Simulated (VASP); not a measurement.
Crystal: SiC.

```
Si C
1.0
     0.00000    2.17900    2.17900
     2.17900    0.00000    2.17900
     2.17900    2.17900    0.00000
Si C
1 1
Direct
  0.00000 0.00000 0.00000
  0.25000 0.25000 0.25000
```

| Item | Value |
| --- | --- |
| Program | VASP 6.6.1 |
| Task | relaxation of cell and atoms |
| Functional | PBE |
| Potentials or basis | VASP PAW PBE potentials, recommended |
| Cutoff | 200 eV |
| k mesh | 12 × 12 × 12 |
| Occupations | gaussian, width 0.02 eV |
| Spin | no spin polarisation |

At the start: pressure -22.6 GPa; volume 10.35 Å³/atom.

Problem. Where does the relaxation end?

Solution. After 7 steps the energy has fallen by 63.9 meV/atom and the volume is 9.50 Å³/atom (-8.2 %); space group F-43m (No. 216).

Step by step:
| step | energy change (eV) | largest force (eV/Å) | pressure (GPa) | volume (Å³) |
| --- | --- | --- | --- | --- |
| 1 | 0.0000 | 0.0000 | -22.64 | 20.69 |
| 2 | 0.2296 | 0.0000 | 53.24 | 16.62 |
| 3 | -0.1276 | 0.0000 | -1.02 | 19.06 |
| 4 | -0.1278 | 0.0000 | -0.12 | 19.01 |
| 5 | -0.1278 | 0.0000 | 0.41 | 18.98 |
| 6 | -0.1277 | 0.0000 | -0.56 | 19.04 |
| 7 | -0.1278 | 0.0000 | 0.01 | 19.00 |

Final structure:
```cif
data_structure
_symmetry_space_group_name_H-M 'P 1'
_symmetry_Int_Tables_number 1
_cell_length_a 2.9952
_cell_length_b 2.9952
_cell_length_c 2.9952
_cell_angle_alpha 60.000
_cell_angle_beta 60.000
_cell_angle_gamma 60.000
_cell_volume 19.00
loop_
_atom_site_label
_atom_site_type_symbol
_atom_site_fract_x
_atom_site_fract_y
_atom_site_fract_z
_atom_site_occupancy
Si1 Si 0.00000 0.00000 0.00000 1
C1 C 0.25000 0.25000 0.25000 1
```

Time and hardware: the PBE cell relaxation behind this (2 atoms in its input) took 5.4 s on one MPI rank of Intel Xeon 6975P-C (Granite Rapids). Launch command: `mpirun -np 1 vasp_std > vasp.out`. The host was shared with other jobs, which can slow a run.

Checking the settings:

There is a fault in the input of the VASP run above. ENCUT = 200 eV lies below the default cutoff (ENMAX) of the C potential. An incomplete basis shows most in the stress, where it acts as a false pressure (Pulay stress), and so also in a relaxed cell. The usual choice for stresses is about 1.3 times the largest ENMAX.

So the calculation was run again with this line in the INCAR, and nothing else changed:

```
ENCUT = 520
```

|  | first run | second run |
| --- | --- | --- |
| relaxed volume per atom (Å³) | 9.50 | 10.50 |
| relaxed length of the first cell vector (Å) | 2.995 | 3.097 |
| gap on the k mesh (eV) | 1.18 | 1.37 |

With the change the relaxed volume per atom grows by 1.00 Å³ (11 %) and the gap rises by 0.19 eV. As far as this setting goes, the second run's values are the better ones. The other settings and the input cell are as before, and weren't tested.

Both runs used VASP 6.6.1, the later one in a build with local bug fixes that don't change this comparison. The second took 15 s on one core of an Intel Xeon 6975P-C, on a shared host.
